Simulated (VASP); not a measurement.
Here is a VASP 6.6.1 calculation.

The input INCAR:

```
PREC = Accurate ; ENCUT = 600
EDIFF = 1E-6 ; ISMEAR = -1
SIGMA = 0.05 ; LREAL = False
LASPH = True ; NELM = 120
ALGO = Normal ; ISIF = 2
LWAVE = False ; LCHARG = False
GGA = PE ; NBANDS = 27
GGA_COMPAT = False
```

File KPOINTS:

```
Automatic mesh
0
Gamma
  5 5 5
```

Contents of POSCAR:

```
MgC2
1.0
    3.9507770000      0.0000000000      0.0000000000
    0.0000000000      3.9507770000      0.0000000000
    0.0000000000      0.0000000000      4.9372181100
Mg C
2 4
Direct
    0.0000000000      0.0000000000      0.5000000000
    0.5000000000      0.5000000000      0.0000000000
    0.3876550000      0.6123450000      0.5000000000
    0.1123450000      0.1123450000      0.0000000000
    0.6123450000      0.3876550000      0.5000000000
    0.8876550000      0.8876550000      0.0000000000
```

Potentials or basis: VASP PAW PBE potentials, release 64 (Mg_sv, C).

Command:

```console
$ cat potpaw_PBE.64/Mg_sv/POTCAR potpaw_PBE.64/C/POTCAR > POTCAR
$ mpirun -np 1 vasp_std > vasp.out
```

(1) Predict the largest force.

(2) Estimate the band gap on the k mesh.

(3) Estimate the pressure.

Results:

(1) 0.041 eV/Å.

(2) 2.60 eV (least direct gap 2.91 eV).

(3) 0.2 GPa.

Caveat: the cutoff is under 1.25 times the usual one of these potentials, so pressure, stress and relaxed cells hold a basis-set (Pulay) error; an odd mesh through Γ misses points on the zone boundary, where band edges can lie.

Checking the settings:

A setting needs another look in the VASP run above. ENCUT = 600 eV leaves little margin over the default cutoff (ENMAX) of the Mg_sv potential. An incomplete basis shows most in the stress, where it acts as a false pressure (Pulay stress), and so also in a relaxed cell. The usual choice for stresses is about 1.3 times the largest ENMAX.

So the calculation was run again with this line in the INCAR, and nothing else changed:

```
ENCUT = 650
```

|  | first run | second run |
| --- | --- | --- |
| pressure (GPa) | 0.22 | 0.03 |
| gap on the k mesh (eV) | 2.60 | 2.60 |
| largest force on an atom (eV/Å) | 0.041 | 0.040 |

Here the changes are small in absolute terms, which could only be known by checking.

Both runs used VASP 6.6.1, the later one in a build with local bug fixes that don't change this comparison. The second took 45 s on one core of an Intel Xeon Platinum 8375C, on a shared host.
